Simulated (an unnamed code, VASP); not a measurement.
## One calculation of Pt, two programs

The input INCAR:

```
SYSTEM = Pt
PREC = Accurate ; ENCUT = 600
EDIFF = 1E-6 ; ISMEAR = 0
SIGMA = 0.1 ; LREAL = .False.
LASPH = .True. ; NELM = 60
ALGO = Fast ; ISIF = 3
LWAVE = .False. ; LCHARG = .False.
GGA = PE ; IBRION = 2
NSW = 90 ; EDIFFG = -0.04
```

KPOINTS

```
regular mesh
0
Gamma
  6 6 2
  0 0 0
```

File POSCAR:

```
Pt
1.0
    2.8937719050      0.0000000000      0.0000000000
   -1.4468859525      2.5060799825      0.0000000000
    0.0000000000      0.0000000000      9.3329855456
Pt
4
Direct
    0.0000000000      0.0000000000      0.0000000000
    0.0000000000      0.0000000000      0.5000000000
    0.3333333333      0.6666666667      0.7500000000
    0.6666666667      0.3333333333      0.2500000000
```

Input for the unnamed code:

```yaml
crystal:
  lattice:
    - [2.893771905, 0.0, 0.0]
    - [-1.4468859525, 2.5060799825, 0.0]
    - [0.0, 0.0, 9.3329855456]
  atoms:
    - { symbol: Pt, position: [0.0, 0.0, 0.0] }
    - { symbol: Pt, position: [0.0, 0.0, 0.5] }
    - { symbol: Pt, position: [0.3333333333, 0.6666666667, 0.75] }
    - { symbol: Pt, position: [0.6666666667, 0.3333333333, 0.25] }
basis:
  ecutwfc: 420
kpoints:
  mp_grid: { grid: [6, 6, 2] }
hamiltonian:
  xc: pbe
scf:
  occupations: { method: gaussian, width: 0.1 }
  lower_state_search: "off"
output:
  forces: true
  stress: true
  eigenvalues: true
relax:
  adjacent_minimum: "off"
  f_tol: 0.04
  max_steps: 70
  cell: { stress_tol: 0.4 }
```

Alike in both runs: task relaxation of cell and atoms; functional PBE; k mesh 6 × 6 × 2; occupations gaussian, width 0.1 eV; no spin polarisation.

```csv
,VASP,unnamed code
version,VASP 6.6.1,unnamed code
potentials or method,"VASP PAW PBE potentials, release 64 (Pt), cutoff 600 eV","scalar-relativistic, plane waves, PAW"
valence electrons in the cell,40,72
```

```csv
,VASP,unnamed code,unnamed code less VASP
"gap on the k mesh at the Fermi level, each at its own relaxed structure (eV)",none,none,-
relaxed volume (Å³/atom),15.63,15.65,+0.024
relaxed cell length with the largest relative difference (Å),9.382,9.390,+0.0077
```

A gap of «none» marks a metal or a gap that the smearing closes. VASP's potentials hold 40 valence electrons a cell and the unnamed code's 72, so a difference there can come from the potentials and not from the codes.

The k mesh is coarse, so the values compare programs but aren't converged. Neither program's run includes spin-orbit coupling. Noted on VASP's run: too few bands were computed for a metal, which may touch its energy and stress.

A closer look at the VASP input:

There is a warning in the output of the VASP run above:

```
Your highest band is occupied at some k-points! Unless you are
performing a calculation for an insulator or semiconductor, without
unoccupied bands, you have included TOO FEW BANDS!! Please increase
the parameter NBANDS in file INCAR to ensure that the highest band
is unoccupied at all k-points. It is always recommended to include
a few unoccupied bands to accelerate the convergence of
molecular-dynamics runs (even for insulators or semiconductors),
since the presence of unoccupied bands improves wavefunction
prediction and helps to suppress 'band-crossings'.
```

With 24 bands the highest one wasn't always empty. A run without an empty band can't tell whether further states should be occupied, and if they should, its results are off.

The run was repeated with this line in the INCAR, all else as before:

```
NBANDS = 34
```

The warning no longer appears.

|  | first run | second run |
| --- | --- | --- |
| relaxed volume per atom (Å³) | 15.63 | 15.63 |
| relaxed length of the third cell vector (Å) | 9.382 | 9.382 |

Here the values hardly move, which could only be known by checking.

Both runs used VASP 6.6.1, the later one in a build with local bug fixes.
